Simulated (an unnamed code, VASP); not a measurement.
# GaSb in two plane-wave programs, part 2 of 2

Aim: how closely do two programs agree when they are given the same cell, functional and k mesh? The cell is taken from a series of runs on this material, whose earlier steps may have relaxed, scaled, displaced or heated it; both programs get it as it stands.

VASP 6.6.1 and the unnamed code.

So far: The starting structure; VASP: G0W0 gap, PBE0 form with 35 % exact exchange.

## 3. The unnamed code: G0W0 gap, PBE0 form with 35 % exact exchange

Level of this step: the unnamed code beside VASP: G0W0 on Kohn-Sham DFT, plane waves, PBE0 form with 35 % exact exchange (unnamed code).

The unnamed code runs on its PAW soft_1 files.

The same cell, functional and mesh now go to the unnamed code, which takes its cutoff from its data sets.

The input, input.yaml:

```yaml
crystal:
  lattice:
    - [0.0, 3.059, 3.059]
    - [3.059, 0.0, 3.059]
    - [3.059, 3.059, 0.0]
  atoms:
    - { symbol: Ga, position: [0.0, 0.0, 0.0] }
    - { symbol: Sb, position: [0.25, 0.25, 0.25] }
kpoints:
  mp_grid: { grid: [6, 6, 6] }
hamiltonian:
  xc: { exchange: pbe, correlation: pbe, exx: { coeff: 0.35 } }
  pseudopotentials: { kind: paw, paw: { folder: soft_1 } }
scf:
  occupations: { method: fixed }
gw:
  n_empty_bands: 238
  ecut_chi: 150.0
  qp_bands: [v2, c2]
  qp_kpoints: band_edges
  screening: { model: contour_deformation }
```

Command:

```bash
dft run input.yaml --threads 3 --pin off --max-ram 92160MiB --backend cuda --events-out ev --progress --plain --runs-dir out --devices 1 --max-vram 13GiB
```

Numbers of over 12 decimals in the logs are rounded to 6 here.

Log:

```text
GPUs: using 1 of 1 available (devices: 1).
Engine: dft, x86_64-unknown-linux-gnu
Pseudopotentials: kind: paw
Pseudopotential: Ga, paw, valence charge 13, recommended cutoff 420 eV (normal), soft_1/Ga.paw
Pseudopotential: Sb, paw, valence charge 15, recommended cutoff 420 eV (normal), soft_1/Sb.paw
Functional definition: unnamed
  parameter a_1 = 0.35
  exchange = (1 - a_1)*pbe_x + a_1*exact_x
  correlation = pbe_c
davidson cushion auto → on  (no smearing: the cushion is to keep the highest requested band from converging to the state above it; pin scf.eigensolver.cushion to override)
device memory: the entry about to start is reckoned to put 0.6 GiB on a device that reports 34.7 GiB free (of which the cap on the GPU budget leaves the run 13.0 GiB)
GPU FFT provider: cuFFT
GPU libraries: cuBLAS 13.8.2, cuFFT 12.4.0, cuSOLVER 12.3.4
Crystal: 2 atoms, lattice volume = 57.249 Å³
Basis set: ecut = 420 eV, 1139 PW (Γ)
Bands: 18, of which v1, the nominal top of the filled ones, is band 14 counted from 1 (13 counted from 0)
Symmetry: 24 space group operations
Space group: F-43m (ITA 216), of the structure as read, at distance tolerance 3.9e-5 Å
k-points: 16 of 216 (time reversal used)
Non-local potential: Ga, projectors of the file, l = 0: 2, l = 1: 2, l = 2: 3, l = 3: 1
Non-local potential: Sb, projectors of the file, l = 0: 2, l = 1: 2, l = 2: 2, l = 3: 1
PAW form: soft (Blöchl's): semilocal exchange-correlation on the pseudo side does not see the compensation charge
PAW frozen core: Ga, regenerated for the run's functional, and the local potential with it (the file was generated under x = pbe(κ = 0.804, μ = 0.219515), c = pbe(β = 0.066725))
PAW frozen core: Sb, regenerated for the run's functional, and the local potential with it (the file was generated under x = pbe(κ = 0.804, μ = 0.219515), c = pbe(β = 0.066725))
PAW one-centre angular grid: Ga, 590 points (default); XC on 64 Gauss nodes
PAW one-centre angular grid: Sb, 590 points (default); XC on 64 Gauss nodes
Initial density: superposition of atomic densities (chi_scale 0.1, normalization cell, long waves kept (reshape's long-wave potential 0.00 eV rms))
Initial wavefunctions: pseudopotential atomic-orbital guess
GPU buffer pool allocated for 27000 grid points (all kernels)
GPU transforms: local potential and band sums: pruned to the plane-wave sphere, on 30×30×30
Functional: x = pbe(κ = 0.804, μ = 0.219515), c = pbe(β = 0.066725), warm-up for x = 0.65 pbe(κ = 0.804, μ = 0.219515) + 0.35 exact, c = pbe(β = 0.066725)
SCF iter   1: F=—  HF=-10267.896717 eV  |F-HF|=—  |Δ(HF+E_count)|=         —  Δρ=3.19e-2  dr2=4.06e-1  ethr=1.00e-1  ⟨swp⟩=5.1  Hψ=850  notcnv=0
preconditioner: auto → none  [insulator: Δε(μ)=0.001 eV  Ē_g=14.791 eV  n_scr=14 (ndim 8)  ℏωp=20.8 eV  f_vac=0.007]
SCF iter   2: F=—  HF=-10267.882834 eV  |F-HF|=—  |Δ(HF+E_count)|=   1.39e-2  Δρ=1.59e-2  dr2=8.45e-2  ethr=1.45e-3  ⟨swp⟩=4.5  Hψ=851  notcnv=0  defer=3
SCF iter   3: F=—  HF=-10267.888889 eV  |F-HF|=—  |Δ(HF+E_count)|=   6.05e-3  Δρ=4.71e-3  dr2=1.77e-2  ethr=3.02e-4  ⟨swp⟩=3.1  Hψ=762  notcnv=0
iter 4 solved again at ethr=9.83e-7 eV; its pass at ethr=6.33e-5 eV (dr2=2.75e-4 eV) is discarded
SCF iter   4: F=—  HF=-10267.881524 eV  |F-HF|=—  |Δ(HF+E_count)|=   7.37e-3  Δρ=8.04e-4  dr2=2.76e-4  ethr=9.83e-7  ⟨swp⟩=3.2  Hψ=1627  notcnv=0
SCF iter   5: F=—  HF=-10267.881445 eV  |F-HF|=—  |Δ(HF+E_count)|=   7.91e-5  Δρ=4.91e-4  dr2=5.42e-5  ethr=9.83e-7  ⟨swp⟩=3.1  Hψ=818  notcnv=0
SCF iter   6: F=—  HF=-10267.881460 eV  |F-HF|=—  |Δ(HF+E_count)|=   1.54e-5  Δρ=9.83e-5  dr2=2.96e-6  ethr=1.94e-7  ⟨swp⟩=3.5  Hψ=846  notcnv=0
SCF iter   7: F=—  HF=-10267.881459 eV  |F-HF|=—  |Δ(HF+E_count)|=   7.01e-7  Δρ=2.07e-5  dr2=2.01e-7  ethr=1.06e-8  ⟨swp⟩=4.0  Hψ=952  notcnv=0
SCF iter   8: F=-10267.881459 eV  HF=-10267.881459 eV  |F-HF|=1.75e-8  |Δ(HF+E_count)|=   9.77e-8  Δρ=6.23e-6  dr2=1.23e-8  ethr=7.18e-10  ⟨swp⟩=3.5  Hψ=777  notcnv=0
SCF 1 converged in 8 iterations: F = -10267.881459 eV  dr2 = 1.23e-8
  greatest PAW one-centre occupation: 0.995 electrons in one spin orbital (limit 2), on the Sb atom at site 1 (counted from 0), in its partial waves of l = 2
device memory: the entry about to start is reckoned to put 1.3 GiB on a device that reports 34.7 GiB free (of which the cap on the GPU budget leaves the run 13.0 GiB)
GPU FFT provider: cuFFT
GPU libraries: cuBLAS 13.8.2, cuFFT 12.4.0, cuSOLVER 12.3.4
Initial density: handed on by an earlier stage of this run
Initial wavefunctions: those handed on with the density
GPU buffer pool allocated for 27000 grid points (all kernels)
GPU transforms: local potential and band sums: pruned to the plane-wave sphere, on 30×30×30
Functional: x = 0.65 pbe(κ = 0.804, μ = 0.219515) + 0.35 exact, c = pbe(β = 0.066725)
[...]
hybrid outer 1: dexx = +3.854e-2 eV, tail = 2.39e-4 eV
GPU FFT provider: cuFFT
GPU libraries: cuBLAS 13.8.2, cuFFT 12.4.0, cuSOLVER 12.3.4
GPU buffer pool allocated for 27000 grid points (all kernels)
GPU transforms: local potential and band sums: pruned to the plane-wave sphere, on 30×30×30
[...]
NSCF: frozen V_eff on 1 k-points
device memory: the entry about to start is reckoned to put 0.3 GiB on a device that reports 42.4 GiB free (of which the cap on the GPU budget leaves the run 13.0 GiB)
NSCF: frozen V_eff on 1 k-points
hybrid SCF converged: 2 outer / 10 inner (+8 warm-up), last move |dexx| = 1.38e-5 eV, tail = 4.44e-7 eV
Stability not checked: this state was not tested for a lower state beside it, because the functional holds exact exchange (a hybrid, or Hartree-Fock), whose exchange loop this test does not read (fock_operator; see scf.lower_state_search)
Free energy (F): -10273.652266 eV
Frozen-core exchange: fock
Harris-Foulkes:  -10273.652266 eV  (|F-HF|=1.31e-8)
Internal energy: -10273.652266 eV  (E = F + TS)
E sigma→0 (E₀):  -10273.652266 eV
Fermi energy:    6.907720 eV
--- Per-component energies (eV) ---
  E_band       = -361.226250
  E_kinetic    = 273.056334
  E_local      = -3381.813747  (includes V_loc(G=0)·N_el)
  E_nonlocal   = 298.012512
  E_hartree    = 1739.249068
  E_xc         = -109.052333
  E_vxc        = -98.721341  (∫ρ·V_xc dr)
  E_exx        = -140.516300  (= α·E_x^exact, valence–valence)
  E_paw        = -6458.794141  (= ΣΔE_a)
  E_vpaw       = -649.224232  (= ΣTr[D̂ρ^β])
  E_aug_tail   = -0.000081  (compensation charges beyond the density's cutoff)
  E_ewald      = -2493.919138
  E_core_change = 0.125561  (= ΣΔE_core)
  E_smearing   = -0.000000  (= −TS)
  E_closure    = 0.000000  (closes the sum)
  Σ components = -10273.652266   (vs F -10273.652266, Δ=0.00e0)
--- Band table (eV; the first three rows and the last of 16) ---
  k-point 0: bands = [... 10 lower, -6.3201, 6.9077, 6.9077, 6.9077, 8.9106, 11.5151]
  k-point 1: bands = [... 10 lower, -5.9955, 4.0368, 6.4655, 6.4655, 9.7438, 12.1206]
  k-point 2: bands = [... 10 lower, -5.1213, 1.0224, 5.8299, 5.8299, 9.2598, 12.6037]
  k-point 15: bands = [... 10 lower, -3.4046, -0.7666, 3.2366, 3.4507, 11.3251, 11.5171]
  guard bands above this table: 2 of the run's 18 bands. The solve was not asked for them (output.publish_guard_bands: true or output.eigenvalues: true publishes all)
--- G₀W₀: contour deformation, 7 samples at zero and on the imaginary axis and 2 off it, 216 q-points, 238 empty bands' worth ---
  eigenvalues of the whole cell's RPA ε∞ on this k-mesh (on a slab, of 1 + 4πα/V) = 10.3602, 10.3602, 10.3602; static W/v taken at q = 0 is 0.096524
  bands read: the sum over 252 bands ends inside a degenerate multiplet in 1 slot, whose members it reads at an even weight; the widest, k=4: bands 252 to 253 (counted from 1) at 1/2 each
  gw.qp_kpoints: band_edges: 8 of 16 stored k-points solved, in 1 pass; an edge of the gap read off the rows below is read off those points alone
    valence top: of the k-points left out ik 8 came nearest to being solved in a further pass, in band 14 (counted from 1, as in the quasiparticle table): it holds the edge there only if its correction is more favourable than any solved in that band by at least 0.480 eV; those differ by 0.141 eV
    conduction bottom: of the k-points left out ik 10 came nearest to being solved in a further pass, in band 15 (counted from 1, as in the quasiparticle table): it holds the edge there only if its correction is more favourable than any solved in that band by at least 0.834 eV; those differ by 0.120 eV
    ik  band        ε_KS         Σx   Σc(E_QP)       V_xc       Z   E_QP_lin       E_QP  E_QP is
     0    13      6.9077   -15.2633     0.5156   -14.9056  0.8150     7.0654     7.0656  root
     0    14      6.9077   -15.2633     0.5156   -14.9056  0.8150     7.0654     7.0656  root
     0    15      8.9106   -11.5392    -3.7084   -14.8143  0.8187     8.4788     8.4774  root
     0    16     11.5151    -7.3941    -3.7249   -10.5467  0.8082    10.9462    10.9427  root
     1    13      6.4655   -15.0021     0.6009   -14.5752  0.8127     6.6392     6.6395  root
     1    14      6.4655   -15.0021     0.6009   -14.5752  0.8127     6.6392     6.6395  root
     1    15      9.7438    -9.6112    -3.6075   -12.7309  0.8164     9.2579     9.2559  root
     1    16     12.1206    -7.4943    -3.8628   -10.7546  0.8032    11.5222    11.5180  root
     2    13      5.8299   -14.8713     0.7847   -14.2925  0.8084     6.0354     6.0358  root
     2    14      5.8299   -14.8713     0.7847   -14.2925  0.8084     6.0354     6.0358  root
     2    15      9.2598    -9.0986    -3.4876   -12.0973  0.8194     8.7728     8.7709  root
     2    16     12.6037    -6.9819    -3.9624   -10.3091  0.8008    11.9738    11.9686  root
     3    13      5.5848   -14.8597     0.8632   -14.2123  0.8067     5.8001     5.8005  root
     3    14      5.5848   -14.8597     0.8632   -14.2123  0.8067     5.8001     5.8005  root
     3    15      9.0466    -9.1353    -3.4415   -12.0904  0.8204     8.5621     8.5602  root
     3    16     12.5583    -6.6869    -3.9287    -9.9794  0.8029    11.9273    11.9222  root
     4    13      5.7635   -14.6265     0.7617   -14.0697  0.8084     5.9680     5.9683  root
     4    14      5.7635   -14.6265     0.7617   -14.0697  0.8084     5.9680     5.9683  root
     4    15     10.3021    -7.7972    -3.5255   -10.7817  0.8150     9.7638     9.7611  root
     4    16     11.5025    -9.1872    -3.9043   -12.5133  0.8091    10.9277    10.9243  root
     6    13      4.0258   -14.3742     1.1782   -13.4932  0.7937     4.3219     4.3230  root
     6    14      5.0505   -14.6372     0.9992   -13.8784  0.8026     5.2903     5.2908  root
     6    15     10.3614    -8.2614    -3.5970   -11.3052  0.8155     9.8111     9.8082  root
     6    16     12.5156    -6.9940    -4.0080   -10.3449  0.8016    11.8641    11.8585  root
     9    13      4.4202   -14.4584     1.1826   -13.5522  0.7965     4.6956     4.6965  root
     9    14      4.4202   -14.4584     1.1826   -13.5522  0.7965     4.6956     4.6965  root
     9    15      9.4784    -7.0968    -3.3415    -9.8947  0.8213     8.9373     8.9347  root
     9    16     10.7728    -6.5036    -3.6846    -9.5648  0.8170    10.1533    10.1494  root
    12    13      3.9345   -14.4361     1.3388   -13.3961  0.7915     4.2321     4.2333  root
    12    14      3.9345   -14.4361     1.3388   -13.3961  0.7915     4.2321     4.2333  root
    12    15      9.4427    -7.2436    -3.3577   -10.0564  0.8208     8.9004     8.8978  root
    12    16      9.7583    -6.1306    -3.4509    -8.9742  0.8236     9.1544     9.1511  root
```

Elapsed: 43 s, on 1 × NVIDIA H100 80GB HBM3 (shared by up to 6 runs) with 3 threads of AMD EPYC 7R13 (Zen 3), shared host; peak memory 1.6 GiB.

The column dr2 measures how far the density is from self-consistency, as an energy; F and HF (Harris–Foulkes) agree once it is small.

## 4. Comparison

Known differences besides the potentials themselves: exact exchange at q = 0 is treated differently, which shows on coarse meshes; VASP keeps PBE cores, the unnamed code makes them for the functional; fixed occupations in the unnamed code, narrow Gaussian smearing in VASP; the cutoff is 420 eV in the unnamed code and 430 eV in VASP; the unnamed code integrates over frequency by contour deformation, VASP on a grid of NOMEGA points; the unnamed code's G0W0 levels solve the quasiparticle equation, VASP's are linearised. Total energies have different zeros and are not compared.

Both answers:

| quantity | unnamed code | VASP | difference |
| --- | --- | --- | --- |
| G0W0 gap on the mesh (eV) | 1.41 | 1.29 | +0.12 |
| Kohn-Sham gap under it (eV) | 2.00 | 1.42 | +0.58 |

## 5. Outcome

| Property | Result |
| --- | --- |
| difference in G0W0 gap on the mesh (G0W0 gap, PBE0 form with 35 % exact exchange) | 0.12 eV |

The difference in G0W0 gap on the mesh is 0.12 eV (G0W0 gap, PBE0 form with 35 % exact exchange). Such differences can come from data sets, numerical settings and the points named under the comparisons, not from the functional's error against experiment.

## Correction: the share of exact exchange, and the frequency grid

The run discussed here is from an earlier part, so its input isn't shown above.

The two programs did not start from the same functional. The comparison was meant to have 35 % exact exchange, as the headings say and as the unnamed code was given, but the INCAR of VASP's G0W0 run has AEXX = 0.25. That is a valid input, so VASP had no reason to object, and the first comparison says nothing about the programs. The ground state, the empty bands and the GW step all have to be run again with the right share.

The frequency grid is coarse too. The input set NOMEGA = 64 and nothing else about the grid, which reaches 194 eV with a spacing of 0.51 eV near 10 eV. Unless CSHIFT is set, fewer frequencies also mean a wider broadening of the response, and a wide broadening shifts the quasiparticle levels.

The rerun takes more frequencies, sets the end of the grid's dense part (OMEGAMAX), and fixes CSHIFT so that grid and broadening can be tested one at a time. After a fresh ground state and empty bands, the GW step runs with these changes:

```diff
-AEXX = 0.25
+AEXX = 0.35
-NOMEGA = 64
+NOMEGA = 384
+MAXMEM = 1400
+OMEGAMAX = 30
+CSHIFT = 0.2
```

MAXMEM only caps each rank's memory. Started by `mpirun -np 32 vasp_std`, it gives these band edges in OUTCAR:

```text
 k-point   1 :       0.0000    0.0000    0.0000
  band No.  KS-energies  QP-energies   sigma(KS)   V_xc(KS)     V^pw_x(r,r')   Z            occupation Imag(sigma)
    ...
     14       2.8578       3.0214     -12.3130     -12.5148     -12.8459       0.8108       2.0000      -0.0029
     15       4.8930       4.5197     -11.4006     -10.9418      -7.6927       0.8135       0.0000      -0.0578
```

One finer run alone wouldn't show convergence, so it is part of a series:

| run | NOMEGA | OMEGAMAX (eV) | CSHIFT (eV) | spacing near 10 eV (eV) | gap (eV) |
| --- | --- | --- | --- | --- | --- |
| first run | 64 | default | default | 0.51 | 1.293 |
| with AEXX mended | 64 | default | default | 0.72 | 1.510 |
| test | 192 | 30 | 0.4 | 0.30 | 1.508 |
| test | 192 | 30 | 0.2 | 0.30 | 1.498 |
| rerun | 384 | 30 | 0.2 | 0.15 | 1.498 |

Doubling the grid from 192 to 384 points moves the gap by under 1 meV. Halving the broadening from 0.4 to 0.2 eV moves it by 9 meV. The rerun is thus converged in the frequency integration to about 0.02 eV. Differences are taken before rounding. The first run was on 8 MPI ranks of Intel Xeon 6975P-C (Granite Rapids), shared host. The new runs used another build of VASP 6.6.1, on 32 MPI ranks of AMD EPYC (Zen 4) in a virtual machine, shared host.

The quasiparticle gap on this mesh is 1.50 eV, not 1.29 eV: the first set-up put it 0.21 eV (14 %) too low. The reruns keep the bands, response cutoff and k mesh of the first, so they say nothing about convergence in those.

Beside the unnamed code, whose run is unchanged:

| quantity (eV) | unnamed code | VASP, first | VASP, rerun | difference, first | difference, rerun |
| --- | --- | --- | --- | --- | --- |
| G0W0 gap | 1.41 | 1.29 | 1.50 | +0.12 | -0.09 |
| starting gap | 2.00 | 1.42 | 2.04 | +0.58 | -0.03 |

The two programs' G0W0 gaps were 0.12 eV apart, and now are 0.09 eV apart. The difference has changed sign.

[Lines on the potential files, build, host, timing and source positions are cut from VASP's logs without a mark.]

[Logs are printed without paths, hosts, clocks, repeated set-up lines and the standing remarks that a program may print on its own settings, such as how far it seeks lower states.]

[Hosts, paths, dates, database ids (printed as entryN), source tags and the programs' standing remarks are cut or masked in the printed files.]
